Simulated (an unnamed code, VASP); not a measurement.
# WS2 in two plane-wave programs, part 3 of 3

Aim: how closely do two programs agree when they are given the same cell, functional and k mesh? Of the first pair: The structure shown is the start of the unnamed-code relaxation below; VASP solves that cell, so the two are compared at the walk's first step.

VASP 6.6.1 and the unnamed code.

So far. Step 6 (VASP: single point, PBEsol, relaxed cell, pair 2): The run ends at a pressure of -0.09 GPa, with forces up to 0.021 eV/Å.

### 8. VASP: zone-centre phonons, PBEsol

Level of this step: PBEsol, no spin polarisation; plane waves and PAW (W, S) (VASP).

Second derivatives magnify differences that forces hide, and they need a tight electronic threshold. This pair takes another cell of the material, with 3 atoms against 9 for the pair before.

The input, INCAR:

```
SYSTEM = WS2
PREC = Accurate
ENCUT = 600
EDIFF = 1E-08
NELM = 120
ISMEAR = 1
SIGMA = 0.2
LREAL = .FALSE.
ALGO = Normal
GGA = PS
NBANDS = 15
LASPH = .TRUE.
LORBIT = 11
LWAVE = .FALSE.
LCHARG = .FALSE.
ISIF = 2
LDIPOL = .TRUE.
IDIPOL = 3
DIPOL = 0.5 0.5 0.339
LVHAR = .TRUE.
IBRION = 8
GGA_COMPAT = .FALSE.
NELMDL = -8
KPAR = 2
```

The input, POSCAR:

```
WS2
1.0
    3.1452997703      0.0000000000      0.0000000000
   -1.5726498852      2.7239095036      0.0000000000
    0.0000000000      0.0000000000     29.5040000000
W S
1 2
Direct
    0.0000000000      0.0000000000      0.3389370933
    0.3333333333      0.6666666667      0.3928286321
    0.6666666667      0.3333333333      0.2850455546
```

The input, KPOINTS:

```
Automatic mesh
0
Gamma
18 18 1
0 0 0
```

PAW data sets: W and S (PBE family, release 64).

On the command line:

```console
mpirun -np 2 vasp_std
```

Numbers of over 12 decimals in the logs are rounded to 6 here.

Output:

```text
[banner, memory and clock lines left out]
running    2 mpi-ranks, on    1 nodes
[...]
[... a notice as in an earlier step ...]

 LDA part: xc-table for (Slater+PW92), standard interpolation
 POSCAR, INCAR and KPOINTS ok, starting setup
[...]
entering main loop
       N       E                     dE             d eps       ncg     rms          rms(c)
DAV:   1     0.143687544199E+03    0.14369E+03   -0.61402E+03  1110   0.949E+02
DAV:   2    -0.663675724992E+01   -0.15032E+03   -0.13998E+03  1887   0.170E+02
DAV:   3    -0.254109525670E+02   -0.18774E+02   -0.18570E+02  1537   0.739E+01
DAV:   4    -0.258186623526E+02   -0.40771E+00   -0.40354E+00  1557   0.135E+01
[...]
DAV:  29    -0.243981027361E+02   -0.26873E-07    0.70228E-10  1164   0.563E-05    0.346E-05
DAV:  30    -0.243981027546E+02   -0.18509E-07    0.66330E-10   919   0.568E-05    0.161E-05
DAV:  31    -0.243981027561E+02   -0.15420E-08    0.79212E-10  1017   0.349E-05
   1 F= -.24398103E+02 E0= -.24399037E+02  d E =0.280420E-02
[...]
RMM:  10    -0.925218438563E-01    0.51977E-06   -0.73376E-10  8788   0.680E-05    0.289E-05
RMM:  11    -0.925219114085E-01   -0.67552E-07   -0.77780E-09  9319   0.182E-05    0.592E-06
RMM:  12    -0.925219172836E-01   -0.58751E-08    0.34226E-08  9100   0.564E-06    0.305E-06
 first order change of Fermi-energy   0.14965E-03
 force on displaced ion       2 direction 1 :  -6.850   0.012  -0.003
 Linear response progress:
  Degree of freedom:   4/  4
       N       E                     dE             d eps       ncg     rms          rms(c)
RMM:   1    -0.211986897430E+00   -0.21199E+00   -0.25550E-01  3204   0.257E+00
RMM:   2    -0.155355332095E+00    0.56632E-01   -0.21519E-02  1916   0.867E-01    0.408E-01
RMM:   3    -0.150180919668E+00    0.51744E-02   -0.18285E-02  2023   0.491E-01    0.305E-01
RMM:   4    -0.148746659221E+00    0.14343E-02   -0.16352E-03  1812   0.198E-01    0.170E-01
[...]
RMM:  23    -0.149446435896E+00   -0.12602E-06   -0.44040E-09  1745   0.360E-06    0.112E-06
RMM:  24    -0.149446454512E+00   -0.18616E-07   -0.27715E-09  1386   0.204E-06    0.204E-07
RMM:  25    -0.149446462111E+00   -0.75988E-08   -0.97518E-10  1472   0.210E-06    0.126E-07
 first order change of Fermi-energy  -0.34197E+00
 force on displaced ion       2 direction 3 :   0.000   0.000 -16.853
 Linear response finished
```

Parts of OUTCAR (step 8):

```text
  Total       -0.1756272     -0.1756272     -0.0666395      0.0000000      0.0000000      0.0000000
  in kB       -1.1131837     -1.1131837     -0.4223834      0.0000000      0.0000000      0.0000000
  external PRESSURE =      -0.8829169 kB  Pullay stress =       0.0000000 kB

 POSITION                                       TOTAL-FORCE (eV/Angst)
 -----------------------------------------------------------------------------------
      0.00000      0.00000     10.00000         0.000000      0.000000      0.000000
     -0.00000      1.81594     11.59002        -0.000000      0.000000     -0.018491
      1.57265      0.90797      8.40998         0.000000     -0.000000      0.018491
 -----------------------------------------------------------------------------------
    total drift:                                0.000000     -0.000000     -0.000016

[... 2 further parts left out ...]
```

Energies printed during the response cycles are not total energies of the cell.

### 9. The unnamed code: zone-centre phonons, PBEsol

The same cell, functional, mesh and smearing now go to the unnamed code, which takes its cutoff from its data sets.

The cell is taken from a series of runs on this material, whose earlier steps may have relaxed, scaled, displaced or heated it; both programs get it as it stands.

The input, input.yaml:

```yaml
crystal:
  lattice:
    - [3.1452997703, 0.0, 0.0]
    - [-1.5726498852, 2.7239095036, 0.0]
    - [0.0, 0.0, 29.504]
  atoms:
    - { symbol: W, position: [0.0, 0.0, 0.3389370933] }
    - { symbol: S, position: [0.3333333333, 0.6666666667, 0.392828632] }
    - { symbol: S, position: [0.6666666667, 0.3333333333, 0.2850455545] }
  periodic: [true, true, false]
kpoints:
  mp_grid: { grid: [18, 18, 1] }
hamiltonian:
  xc: pbesol
  pseudopotentials: { kind: paw, paw: { folder: soft_1 }, xc_functional: pbe }
scf:
  occupations: { method: methfessel_paxton, width: 0.2 }
output:
  eigenvalues: true
phonons:
  method: dfpt
```

On the command line:

```console
dft run input.yaml --threads 4 --pin off --max-ram 16384MiB --backend cpu --events-out ev --progress --plain --runs-dir out
```

Output:

```text
[...]
ASR residual: 2.138e-5 → 0.000e0 eV/Å²; symmetrization residual: 2.078e-5 eV/Å²
  The last average, over the group as it would stand without the narrowing to the FFT grids, took up to 2.696e-6 eV/Å² of the zone centre's force constants
  ASR residual per site (eV/Å²): 6.27e-6 1.25e-5 2.14e-5
  Γ frequencies (cm⁻¹): 0.00 0.00 0.00 225.84 225.84 276.00 276.00 371.30 383.39
  non-analytic LO–TO correction: not included (Born effective charges unavailable; polar crystals: no LO–TO splitting at Γ)
[key lines of the parts left out:]
SCF converged after 11 iterations
Free energy (F): -12029.159065 eV
Fermi energy:    -4.888024 eV
```

It took 83 s on 4 threads of Arm Neoverse V1, shared host; peak memory 1.5 GiB.

### 10. Side by side

What differs besides the data sets and the points named for the pairs above, as far as they apply: the data sets hold 26 valence electrons in the unnamed code (on its PAW soft_1 files) and 18 in VASP; the cutoff is 420 eV in the unnamed code and 600 eV in VASP. Total energies have different zeros and are not compared.

The two programs side by side:

| quantity | unnamed code | VASP | difference |
| --- | --- | --- | --- |
| frequency 9 of the sorted lists (cm⁻¹) | 383.4 | 422.0 | -38.6 |

That frequency is where the two lists differ most. Here are all the zone-centre modes by rising frequency (cm⁻¹; imaginary ones negative). Three are rigid translations and should lie at zero:

| program | modes |
| --- | --- |
| unnamed code | 0.0, 0.0, 0.0, 225.8, 225.8, 276.0, 276.0, 371.3, 383.4 |
| VASP | -35.9, -0.1, -0.1, 229.0, 229.0, 278.0, 278.0, 376.2, 422.0 |

Not compared: the zone-centre modes one by one (VASP has an acoustic mode far from zero). Where the cell holds vacuum, a pressure given here is an average over it and none of the material.

### 11. Summary of results

```yaml
r_m_s_force_difference_single_point_pbesol_start_cell_pair_1: 9.9 meV/Å
r_m_s_force_difference_single_point_pbesol_relaxed_cell_pair_2: 10.0 meV/Å
difference_in_frequency_9_of_the_sorted_lists_zone_centre_phonons_pbesol: -39 cm⁻¹
```

In words: The r.m.s. force difference is 10.0 meV/Å (single point, PBEsol, relaxed cell, pair 2), within the 12 meV/Å picked in this series as the mark of a large difference. The data sets hold unlike numbers of valence electrons (78 in the unnamed code and 54 in VASP and 26 in the unnamed code and 18 in VASP), so part of the differences may come from the potentials. What causes the difference of the zone-centre phonons, PBEsol pair stays open here. How closely two codes agree says nothing of how well the functional describes the real material.

### A fault in the set-up: the dipole correction in a response run

The input of VASP's phonon run in step 8 combines linear response (IBRION = 8) with the dipole correction (LDIPOL). VASP doesn't warn of that, but in this version the combination can spoil the modes that move atoms along the normal. The modes show it: a free slab can be moved in any direction at no cost, so three of them must be zero, yet only two lie within 10 cm⁻¹ of zero.

The rerun leaves the dipole correction out. Changes to INCAR:

```diff
-LDIPOL = .TRUE.
-IDIPOL = 3
-DIPOL = 0.5 0.5 0.339
-LVHAR = .TRUE.
-KPAR = 2
+KPAR = 8
```

KPAR shares the k points among the ranks. The runs side by side:

| run | LDIPOL |
| --- | --- |
| first run | on |
| rerun | off |
| finite displacements | on |

The modes in cm⁻¹, with imaginary ones negative and each column sorted, so that a row need not be the same vibration throughout:

| no. | first run | rerun | finite displacements | unnamed code, unchanged |
| --- | --- | --- | --- | --- |
| 1 | -35.9 | -0.1 | -0.1 | 0.0 |
| 2 | -0.1 | -0.1 | -0.1 | 0.0 |
| 3 | -0.1 | -0.1 | 0.0 | 0.0 |
| 4 | 229.0 | 229.0 | 227.2 | 225.8 |
| 5 | 229.0 | 229.0 | 227.2 | 225.8 |
| 6 | 278.0 | 278.0 | 278.1 | 276.0 |
| 7 | 278.0 | 278.0 | 278.1 | 276.0 |
| 8 | 376.2 | 375.7 | 375.6 | 371.3 |
| 9 | 422.0 | 385.3 | 385.4 | 383.4 |

Finite displacements (IBRION = 6) are an independent check, and do work with the dipole correction. Row by row, the rerun and that check differ by at most 1.9 cm⁻¹. The first run was on 2 MPI ranks of AMD EPYC 7R43 (Zen 3), shared host. The new runs used another build of VASP 6.6.1, on 8 MPI ranks of AMD EPYC (Zen 3) in a virtual machine, shared host.

Row by row, the first run and the rerun differ most at no. 1 (-35.9 against -0.1 cm⁻¹) and no. 9 (422.0 against 385.3 cm⁻¹). Row by row, the rerun and the unnamed code differ by at most 4.4 cm⁻¹. These values supersede the first ones. Other numbers and conclusions above still rest on the first settings, and may be off too.

[Lines on the potential files, build, host, timing and source positions are cut from VASP's logs without a mark.]

[Logs are printed without paths, hosts, clocks, repeated set-up lines and the standing remarks that a program may print on its own settings, such as how far it seeks lower states.]

[Hosts, paths, dates, database ids (printed as entryN), source tags and the programs' standing remarks are cut or masked in the printed files.]

[VASP runs that did not converge can be left out without a line of their own.]
